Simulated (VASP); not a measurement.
# Zr(0001) in VASP, part 3 of 4

How does Zr(0001) behave as a surface?

VASP 6.6.1; PBE; plane waves and PAW (Zr_sv).

So far. Step 2 (Potential and states of the slab): The vacuum level lies 4.20 eV above the Fermi level at the upper face; both faces agree, as the slab has next to no dipole. Step 3 (The slab in a field): Energy at zero smearing: -49.17745 eV.

**4. The slab in a field**

Contents of INCAR:

```
SYSTEM = Zr
PREC = Normal
ENCUT = 300
EDIFF = 1E-06
NELM = 120
ISMEAR = -1
SIGMA = 0.1
LREAL = .FALSE.
ALGO = Fast
GGA = PE
NBANDS = 44
LASPH = .TRUE.
LORBIT = 11
LWAVE = .FALSE.
LCHARG = .FALSE.
KPAR = 2
IDIPOL = 3
LDIPOL = .TRUE.
DIPOL = 0.5 0.5 0.5
EFIELD = 0.05
LVHAR = .TRUE.
```

Contents of POSCAR:

```
Zr
1.0
    3.2300000000      0.0000000000      0.0000000000
    1.6150000000      2.7972620542      0.0000000000
    0.0000000000      0.0000000000     30.8634750000
Zr
6
Direct
    0.6666666667      0.6666666667      0.2916068265
    0.0000000000      0.0000000000      0.3749640959
    0.6666666667      0.6666666667      0.4583213653
    0.0000000000      0.0000000000      0.5416786347
    0.6666666667      0.6666666667      0.6250359041
    0.0000000000      0.0000000000      0.7083931735
```

Contents of KPOINTS:

```
Automatic mesh
0
Gamma
18 18 1
0 0 0
```

Potentials, in the order of the species: Zr_sv (PBE family, release 64).

Run with:

```
$ mpirun -np 2 vasp_std
```

The log of the run:

```text
[... set-up lines as in an earlier step ...]
 entering main loop
       N       E                     dE             d eps       ncg     rms          rms(c)
DAV:   1     0.486438864103E+03    0.48644E+03   -0.32090E+04  4416   0.102E+03
DAV:   2     0.729571789481E+01   -0.47914E+03   -0.46949E+03  3728   0.349E+02
DAV:   3    -0.456947164798E+02   -0.52990E+02   -0.51960E+02  5272   0.663E+01
DAV:   4    -0.528288079808E+02   -0.71341E+01   -0.70808E+01  5432   0.271E+01
[...]
RMM:  20    -0.493189664903E+02    0.15344E-02   -0.32541E-02  5609   0.396E-01    0.298E-01
RMM:  21    -0.493204936846E+02   -0.15272E-02   -0.28365E-02  5887   0.283E-01    0.225E-01
RMM:  22    -0.493204204731E+02    0.73212E-04   -0.16518E-02  5885   0.224E-01    0.112E-01
WARNING in EDDRMM: call to ZHEGV failed, returncode =   8  4     19
WARNING in EDDRMM: call to ZHEGV failed, returncode =   6  3     31
RMM:  23    -0.493210242034E+02   -0.60373E-03   -0.98970E-03  5996   0.162E-01    0.699E-02
WARNING in EDDRMM: call to ZHEGV failed, returncode =   8  4     37
RMM:  24    -0.493216032046E+02   -0.57900E-03   -0.63037E-03  5929   0.122E-01    0.406E-02
RMM:  25    -0.493221635988E+02   -0.56039E-03   -0.51362E-03  5874   0.911E-02    0.265E-02
RMM:  26    -0.493225455051E+02   -0.38191E-03   -0.35857E-03  5825   0.758E-02    0.258E-02
RMM:  27    -0.493229375943E+02   -0.39209E-03   -0.32530E-03  5710   0.600E-02    0.242E-02
RMM:  28    -0.493231685898E+02   -0.23100E-03   -0.24639E-03  5525   0.475E-02    0.105E-02
WARNING in EDDRMM: call to ZHEGV failed, returncode =   8  4     30
WARNING in EDDRMM: call to ZHEGV failed, returncode =   8  4     23
WARNING in EDDRMM: call to ZHEGV failed, returncode =   6  3     12
RMM:  29    -0.493233987077E+02   -0.23012E-03   -0.22030E-03  5396   0.386E-02    0.861E-03
WARNING in EDDRMM: call to ZHEGV failed, returncode =   8  4     14
WARNING in EDDRMM: call to ZHEGV failed, returncode =   8  4     13
RMM:  30    -0.493235810559E+02   -0.18235E-03   -0.17915E-03  5319   0.311E-02    0.132E-02
WARNING in EDDRMM: call to ZHEGV failed, returncode =   6  3     30
RMM:  31    -0.493237583900E+02   -0.17733E-03   -0.16514E-03  5259   0.263E-02    0.942E-03
WARNING in EDDRMM: call to ZHEGV failed, returncode =   6  3     26
WARNING in EDDRMM: call to ZHEGV failed, returncode =   8  4     15
WARNING in EDDRMM: call to ZHEGV failed, returncode =   6  3     18
RMM:  32    -0.493239029139E+02   -0.14452E-03   -0.14142E-03  5032   0.217E-02    0.988E-03
WARNING in EDDRMM: call to ZHEGV failed, returncode =   8  4     19
WARNING in EDDRMM: call to ZHEGV failed, returncode =   6  3     14
RMM:  33    -0.493240363035E+02   -0.13339E-03   -0.13231E-03  4653   0.175E-02    0.101E-02
WARNING in EDDRMM: call to ZHEGV failed, returncode =   8  4     21
WARNING in EDDRMM: call to ZHEGV failed, returncode =   8  4     23
[...]
RMM:  95    -0.493258462211E+02   -0.38588E-05   -0.39578E-05   621   0.146E-03    0.541E-03
RMM:  96    -0.493258500698E+02   -0.38486E-05   -0.37207E-05   515   0.139E-03    0.561E-03
RMM:  97    -0.493258536294E+02   -0.35596E-05   -0.36275E-05   496   0.138E-03    0.568E-03
RMM:  98    -0.493258570100E+02   -0.33806E-05   -0.34037E-05   478   0.135E-03    0.577E-03
[...]
RMM: 104    -0.493258740642E+02   -0.26594E-05   -0.26521E-05   466   0.132E-03    0.585E-03
RMM: 105    -0.493258765386E+02   -0.24745E-05   -0.25959E-05   462   0.133E-03    0.586E-03
RMM: 106    -0.493258783771E+02   -0.18385E-05   -0.24592E-05  1142   0.158E-03    0.554E-03
WARNING in EDDRMM: call to ZHEGV failed, returncode =   8  4     44
RMM: 107    -0.493258805639E+02   -0.21867E-05   -0.24073E-05   898   0.143E-03    0.546E-03
RMM: 108    -0.493258828356E+02   -0.22718E-05   -0.22763E-05   631   0.130E-03    0.554E-03
RMM: 109    -0.493258851951E+02   -0.23594E-05   -0.22363E-05   472   0.124E-03    0.570E-03
RMM: 110    -0.493258869895E+02   -0.17944E-05   -0.21227E-05   657   0.131E-03    0.557E-03
RMM: 111    -0.493258881620E+02   -0.11725E-05   -0.20964E-05  1275   0.172E-03    0.500E-03
RMM: 112    -0.493258900968E+02   -0.19348E-05   -0.19855E-05   840   0.140E-03    0.503E-03
WARNING in EDDRMM: call to ZHEGV failed, returncode =   8  4     44
RMM: 113    -0.493258918948E+02   -0.17980E-05   -0.19526E-05   823   0.137E-03    0.498E-03
RMM: 114    -0.493258936743E+02   -0.17796E-05   -0.18536E-05   665   0.129E-03    0.500E-03
RMM: 115    -0.493258953453E+02   -0.16710E-05   -0.18257E-05   763   0.132E-03    0.495E-03
RMM: 116    -0.493258961282E+02   -0.78285E-06   -0.17710E-05  1367   0.187E-03    0.420E-03
RMM: 117    -0.493258977232E+02   -0.15950E-05   -0.17253E-05   937   0.148E-03    0.415E-03
RMM: 118    -0.493258993635E+02   -0.16403E-05   -0.16520E-05   756   0.134E-03    0.421E-03
RMM: 119    -0.493259009696E+02   -0.16062E-05   -0.16221E-05   651   0.128E-03    0.427E-03
RMM: 120    -0.493259024740E+02   -0.15043E-05   -0.15621E-05   573   0.127E-03
 -----------------------------------------------------------------------------
|                                                                             |
|           W    W    AA    RRRRR   N    N  II  N    N   GGGG   !!!           |
|           W    W   A  A   R    R  NN   N  II  NN   N  G    G  !!!           |
|           W    W  A    A  R    R  N N  N  II  N N  N  G       !!!           |
|           W WW W  AAAAAA  RRRRR   N  N N  II  N  N N  G  GGG   !            |
|           WW  WW  A    A  R   R   N   NN  II  N   NN  G    G                |
|           W    W  A    A  R    R  N    N  II  N    N   GGGG   !!!           |
|                                                                             |
|     The electronic self-consistency was not achieved in the given           |
|     number of steps (NELM). The forces and other quantities evaluated       |
|     might not be reliable so examine the results carefully. If you find     |
|     spurious results, we suggest increasing NELM, if you were close to      |
|     convergence or switching to a different ALGO or adjusting the           |
|     density mixing parameters otherwise.                                    |
|                                                                             |
 -----------------------------------------------------------------------------

   1 F= -.49325902E+02 E0= -.49177256E+02  d E =-.297293E+00
```

Elapsed: 6.3 min, on 2 MPI ranks of AMD EPYC 7R43, shared host; peak memory 0.45 GiB.

Parts of OUTCAR (step 4):

```text
 dipolmoment           0.000000      0.000000      0.044745 electrons x Angstroem

 k-point     1 :       0.0000    0.0000    0.0000
  band No.  band energies     occupation
    ...
     28      -1.0534      2.00000
     29      -0.6178      2.00000
     30      -0.4795      2.00000
     31       2.3878      1.52863
     32       2.4938      1.05804
     33       2.7530      0.15514
     34       3.0882      0.00587
     35       3.2785      0.00088
     36       3.2794      0.00087
     37       3.2833      0.00084
    ...

  Total       -2.5285233     -2.5285233     -1.8452265      0.0000000     -0.0000000     -0.0000000
  in kB      -14.5277058    -14.5277058    -10.6018041      0.0000000     -0.0000000     -0.0000000
  external PRESSURE =     -13.2190719 kB  Pullay stress =       0.0000000 kB

 POSITION                                       TOTAL-FORCE (eV/Angst)
 -----------------------------------------------------------------------------------
      3.23000      1.86484      9.00000         0.000000      0.000000      0.398763
      0.00000      0.00000     11.57269         0.000000      0.000000     -0.537189
      3.23000      1.86484     14.14539        -0.000000      0.000000     -0.007338
      0.00000      0.00000     16.71809        -0.000000      0.000000      0.009703
      3.23000      1.86484     19.29078        -0.000000     -0.000000      0.536355
      0.00000      0.00000     21.86348        -0.000000     -0.000000     -0.400295
 -----------------------------------------------------------------------------------
    total drift:                               -0.000001     -0.000000     -0.002095

  FREE ENERGIE OF THE ION-ELECTRON SYSTEM (eV)
  ---------------------------------------------------
  free  energy   TOTEN  =       -49.3259024740 eV

  energy  without entropy=      -49.0286096735  energy(sigma->0) =      -49.17725607

 vacuum level on the upper side and lower side of the slab         6.396         7.001

[... 9 parts as in an earlier step ...]

[... 10 further parts left out ...]
[key lines of the parts left out:]
E-fermi :   2.5054
```

The electronic loop did not meet EDIFF within NELM cycles, so this run is left out of the comparison.

**5. The slab in a field**

Changes to INCAR since step 4:

```diff
@@ -19,3 +19,3 @@
 DIPOL = 0.5 0.5 0.5
-EFIELD = 0.05
+EFIELD = 0.1
 LVHAR = .TRUE.
```

POSCAR is that of step 4.

KPOINTS is that of step 4.

Run with:

```
$ mpirun -np 2 vasp_std
```

The log of the run:

```text
[... set-up lines as in an earlier step ...]
 entering main loop
       N       E                     dE             d eps       ncg     rms          rms(c)
DAV:   1     0.486454735633E+03    0.48645E+03   -0.32091E+04  4416   0.102E+03
DAV:   2     0.685773791764E+01   -0.47960E+03   -0.47002E+03  3728   0.349E+02
DAV:   3    -0.461347130472E+02   -0.52992E+02   -0.51975E+02  5280   0.666E+01
DAV:   4    -0.533762711003E+02   -0.72416E+01   -0.71835E+01  5456   0.272E+01
[...]
RMM:  26    -0.493218717973E+02    0.60438E-02   -0.10360E-02  5441   0.137E-01    0.713E-02
RMM:  27    -0.493228739964E+02   -0.10022E-02   -0.68996E-03  5730   0.858E-02    0.952E-02
RMM:  28    -0.493239629327E+02   -0.10889E-02   -0.57968E-03  5729   0.568E-02    0.133E-01
WARNING in EDDRMM: call to ZHEGV failed, returncode =   8  4     11
WARNING in EDDRMM: call to ZHEGV failed, returncode =   8  4     13
RMM:  29    -0.493239141349E+02    0.48798E-04   -0.47999E-03  5657   0.481E-02    0.775E-02
WARNING in EDDRMM: call to ZHEGV failed, returncode =   8  4     22
RMM:  30    -0.493241228157E+02   -0.20868E-03   -0.39135E-03  5644   0.445E-02    0.410E-02
WARNING in EDDRMM: call to ZHEGV failed, returncode =   6  3     21
WARNING in EDDRMM: call to ZHEGV failed, returncode =   8  4     11
RMM:  31    -0.493244166708E+02   -0.29386E-03   -0.34732E-03  5401   0.352E-02    0.184E-02
WARNING in EDDRMM: call to ZHEGV failed, returncode =   8  4     18
WARNING in EDDRMM: call to ZHEGV failed, returncode =   8  4     11
WARNING in EDDRMM: call to ZHEGV failed, returncode =   8  4     39
WARNING in EDDRMM: call to ZHEGV failed, returncode =   6  3     15
RMM:  32    -0.493247120180E+02   -0.29535E-03   -0.29264E-03  5155   0.284E-02    0.144E-02
WARNING in EDDRMM: call to ZHEGV failed, returncode =   6  3     14
WARNING in EDDRMM: call to ZHEGV failed, returncode =   8  4     24
WARNING in EDDRMM: call to ZHEGV failed, returncode =   8  4     14
RMM:  33    -0.493249989544E+02   -0.28694E-03   -0.27750E-03  4764   0.226E-02    0.169E-02
WARNING in EDDRMM: call to ZHEGV failed, returncode =   6  3     24
RMM:  34    -0.493252291011E+02   -0.23015E-03   -0.23868E-03  4741   0.194E-02    0.154E-02
WARNING in EDDRMM: call to ZHEGV failed, returncode =   8  4     21
WARNING in EDDRMM: call to ZHEGV failed, returncode =   6  3     18
RMM:  35    -0.493254585751E+02   -0.22947E-03   -0.22733E-03  4815   0.188E-02    0.104E-02
WARNING in EDDRMM: call to ZHEGV failed, returncode =   8  4     12
WARNING in EDDRMM: call to ZHEGV failed, returncode =   8  4     17
RMM:  36    -0.493256562500E+02   -0.19767E-03   -0.19753E-03  4284   0.154E-02    0.805E-03
RMM:  37    -0.493258469231E+02   -0.19067E-03   -0.18915E-03  4298   0.138E-02    0.600E-03
RMM:  38    -0.493260172422E+02   -0.17032E-03   -0.16379E-03  4049   0.127E-02    0.100E-02
[...]
RMM:  52    -0.493275748523E+02   -0.76783E-04   -0.76119E-04  1704   0.468E-03    0.105E-03
WARNING in EDDRMM: call to ZHEGV failed, returncode =   8  4     41
WARNING in EDDRMM: call to ZHEGV failed, returncode =   6  3     37
RMM:  53    -0.493276536603E+02   -0.78808E-04   -0.78042E-04  1579   0.439E-03    0.181E-03
RMM:  54    -0.493277260352E+02   -0.72375E-04   -0.71368E-04  1470   0.415E-03    0.268E-03
RMM:  55    -0.493277995117E+02   -0.73476E-04   -0.72553E-04  1464   0.402E-03    0.344E-03
WARNING in EDDRMM: call to ZHEGV failed, returncode =   6  3     37
RMM:  56    -0.493278647751E+02   -0.65263E-04   -0.64704E-04  1458   0.386E-03    0.417E-03
WARNING in EDDRMM: call to ZHEGV failed, returncode =   8  4     36
RMM:  57    -0.493279290303E+02   -0.64255E-04   -0.63963E-04  1298   0.366E-03    0.497E-03
WARNING in EDDRMM: call to ZHEGV failed, returncode =   6  3     40
RMM:  58    -0.493279855527E+02   -0.56522E-04   -0.56367E-04  1240   0.350E-03    0.568E-03
RMM:  59    -0.493280418258E+02   -0.56273E-04   -0.56157E-04  1172   0.337E-03    0.639E-03
RMM:  60    -0.493280919757E+02   -0.50150E-04   -0.50046E-04  1098   0.326E-03    0.706E-03
RMM:  61    -0.493281422297E+02   -0.50254E-04   -0.50692E-04  1307   0.326E-03    0.742E-03
[...]
RMM: 100    -0.493291401695E+02   -0.12584E-04   -0.12582E-04   642   0.177E-03    0.181E-02
RMM: 101    -0.493291463636E+02   -0.61941E-05   -0.12516E-04  1744   0.267E-03    0.170E-02
RMM: 102    -0.493291555118E+02   -0.91481E-05   -0.11377E-04  1209   0.217E-03    0.166E-02
WARNING in EDDRMM: call to ZHEGV failed, returncode =   6  3     42
RMM: 103    -0.493291644538E+02   -0.89420E-05   -0.10721E-04  1217   0.214E-03    0.163E-02
RMM: 104    -0.493291733293E+02   -0.88755E-05   -0.91548E-05  1020   0.192E-03    0.163E-02
RMM: 105    -0.493291806395E+02   -0.73102E-05   -0.80550E-05  1017   0.185E-03    0.163E-02
RMM: 106    -0.493291829557E+02   -0.23162E-05   -0.68943E-05  1660   0.237E-03    0.153E-02
RMM: 107    -0.493291880464E+02   -0.50907E-05   -0.63038E-05  1145   0.196E-03    0.152E-02
RMM: 108    -0.493291929484E+02   -0.49020E-05   -0.58090E-05  1052   0.186E-03    0.151E-02
RMM: 109    -0.493291976391E+02   -0.46907E-05   -0.55980E-05  1018   0.182E-03    0.149E-02
RMM: 110    -0.493292002845E+02   -0.26455E-05   -0.51175E-05  1398   0.205E-03    0.145E-02
RMM: 111    -0.493291993528E+02    0.93179E-06   -0.51447E-05  2034   0.276E-03    0.131E-02
WARNING in EDDRMM: call to ZHEGV failed, returncode =   8  4     44
RMM: 112    -0.493292020205E+02   -0.26677E-05   -0.45659E-05  1325   0.215E-03    0.127E-02
RMM: 113    -0.493292048074E+02   -0.27869E-05   -0.45860E-05  1413   0.215E-03    0.123E-02
RMM: 114    -0.493292070165E+02   -0.22091E-05   -0.41284E-05  1499   0.215E-03    0.118E-02
RMM: 115    -0.493292092929E+02   -0.22764E-05   -0.41786E-05  1464   0.208E-03    0.113E-02
RMM: 116    -0.493292082741E+02    0.10188E-05   -0.38624E-05  2192   0.280E-03    0.976E-03
RMM: 117    -0.493292117108E+02   -0.34366E-05   -0.37966E-05  1176   0.195E-03    0.966E-03
RMM: 118    -0.493292150442E+02   -0.33335E-05   -0.33980E-05  1015   0.176E-03    0.967E-03
WARNING in EDDRMM: call to ZHEGV failed, returncode =   8  4     37
RMM: 119    -0.493292186278E+02   -0.35836E-05   -0.34743E-05   939   0.163E-03    0.974E-03
RMM: 120    -0.493292218737E+02   -0.32460E-05   -0.31173E-05   858   0.153E-03
 [... a notice as in an earlier step ...]

   1 F= -.49329222E+02 E0= -.49180669E+02  d E =-.297106E+00
```

It took 6.4 min on 2 MPI ranks; peak memory 0.46 GiB.

Parts of OUTCAR (step 5):

```text
 dipolmoment           0.000000      0.000000      0.089669 electrons x Angstroem

 k-point     1 :       0.0000    0.0000    0.0000
  band No.  band energies     occupation
    ...
     28      -1.0501      2.00000
     29      -0.6143      2.00000
     30      -0.4759      2.00000
     31       2.3881      1.53911
     32       2.4875      1.10559
     33       2.7565      0.15478
     34       3.0251      0.01137
     35       3.2750      0.00094
     36       3.2830      0.00087
     37       3.2835      0.00086
    ...

  Total       -2.5393719     -2.5393719     -1.9092475      0.0000000      0.0000000     -0.0000000
  in kB      -14.5900370    -14.5900370    -10.9696386      0.0000000      0.0000000     -0.0000000
  external PRESSURE =     -13.3832375 kB  Pullay stress =       0.0000000 kB

 POSITION                                       TOTAL-FORCE (eV/Angst)
 -----------------------------------------------------------------------------------
      3.23000      1.86484      9.00000         0.000000      0.000000      0.397324
      0.00000      0.00000     11.57269        -0.000000     -0.000000     -0.537748
      3.23000      1.86484     14.14539        -0.000000     -0.000000     -0.006437
      0.00000      0.00000     16.71809        -0.000000     -0.000000      0.010653
      3.23000      1.86484     19.29078        -0.000000     -0.000000      0.536621
      0.00000      0.00000     21.86348        -0.000000      0.000000     -0.400413
 -----------------------------------------------------------------------------------
    total drift:                               -0.000001     -0.000000     -0.003303

  FREE ENERGIE OF THE ION-ELECTRON SYSTEM (eV)
  ---------------------------------------------------
  free  energy   TOTEN  =       -49.3292218737 eV

  energy  without entropy=      -49.0321162494  energy(sigma->0) =      -49.18066906

 vacuum level on the upper side and lower side of the slab         6.092         7.297

[... 9 parts as in an earlier step ...]

[... 10 further parts left out ...]
[key lines of the parts left out:]
E-fermi :   2.5087
```

The electronic loop did not meet EDIFF within NELM cycles, so this run is left out of the comparison.

**6. Derived quantities**

This step: slab, PBE; plane waves and PAW (VASP 6.6.1).

Derived from the runs above.

**Going back to the run that failed**

The run in a field in step 4 didn't reach self-consistency in the 120 steps that NELM allowed. Late in its longest cycle it stood at:

```text
RMM: 118    -0.493258993635E+02   -0.16403E-05   -0.16520E-05   756   0.134E-03    0.421E-03
RMM: 119    -0.493259009696E+02   -0.16062E-05   -0.16221E-05   651   0.128E-03    0.427E-03
RMM: 120    -0.493259024740E+02   -0.15043E-05   -0.15621E-05   573   0.127E-03
```

VASP says so:

```text
 -----------------------------------------------------------------------------
|                                                                             |
|           W    W    AA    RRRRR   N    N  II  N    N   GGGG   !!!           |
|           W    W   A  A   R    R  NN   N  II  NN   N  G    G  !!!           |
|           W    W  A    A  R    R  N N  N  II  N N  N  G       !!!           |
|           W WW W  AAAAAA  RRRRR   N  N N  II  N  N N  G  GGG   !            |
|           WW  WW  A    A  R   R   N   NN  II  N   NN  G    G                |
|           W    W  A    A  R    R  N    N  II  N    N   GGGG   !!!           |
|                                                                             |
|     The electronic self-consistency was not achieved in the given           |
|     number of steps (NELM). The forces and other quantities evaluated       |
|     might not be reliable so examine the results carefully. If you find     |
|     spurious results, we suggest increasing NELM, if you were close to      |
|     convergence or switching to a different ALGO or adjusting the           |
|     density mixing parameters otherwise.                                    |
|                                                                             |
 -----------------------------------------------------------------------------
```

The new tries, beside the failed run:

| run | outcome | wall time |
| --- | --- | --- |
| first run | not converged after 120 cycles | 6.3 min |
| the same settings | not converged after 120 cycles | 96 s |
| Davidson's method in place of the faster RMM-DIIS and more electronic steps | converged after 40 cycles | 48 s |

The first run was on 2 MPI ranks of AMD EPYC 7R43 (Zen 3), shared host. The new runs used another build of VASP 6.6.1, on 4 MPI ranks of AMD EPYC (Zen 5) in a virtual machine, shared host. The input that worked differs from the first in these lines:

```diff
-NELM = 120
+NELM = 400
-ALGO = Fast
+ALGO = Normal
-KPAR = 2
+KPAR = 4
```

KPAR shares the k points among the ranks. Started by `mpirun -np 4 vasp_std`, it ends with:

```text
DAV:  38    -0.493259714728E+02   -0.67131E-05   -0.33891E-06  2196   0.394E-03    0.145E-03
DAV:  39    -0.493259745945E+02   -0.31217E-05   -0.54871E-07  2012   0.196E-03    0.203E-03
DAV:  40    -0.493259753925E+02   -0.79801E-06   -0.88570E-07  1940   0.206E-03
   1 F= -.49325975E+02 E0= -.49177294E+02  d E =-.297363E+00
```

Among its results: energy -49.1773 eV; no gap.

Other runs above failed in the same way:

| run | what worked | outcome | wall time, on various hosts |
| --- | --- | --- | --- |
| PBE run in a field, EFIELD 0.1 (step 5) | Davidson's method in place of the faster RMM-DIIS and more electronic steps | converged after 38 cycles; energy -49.1806 eV; no gap | 6.4 min (2 ranks) → 45 s (4 ranks) |

(Continued in part 4 of 4.)

[Lines on the potential files, build, host, timing and source positions are cut from VASP's logs without a mark.]

[Logs are printed without paths, hosts, clocks, repeated set-up lines and the standing remarks that a program may print on its own settings, such as how far it seeks lower states.]

[Hosts, paths, dates, database ids (printed as entryN), source tags and the programs' standing remarks are cut or masked in the printed files.]

[In band tables of VASP the shares of atoms and orbitals are scaled to a sum of 1 inside the atoms' spheres.]

[Runs that stopped without an error message from VASP are left out.]
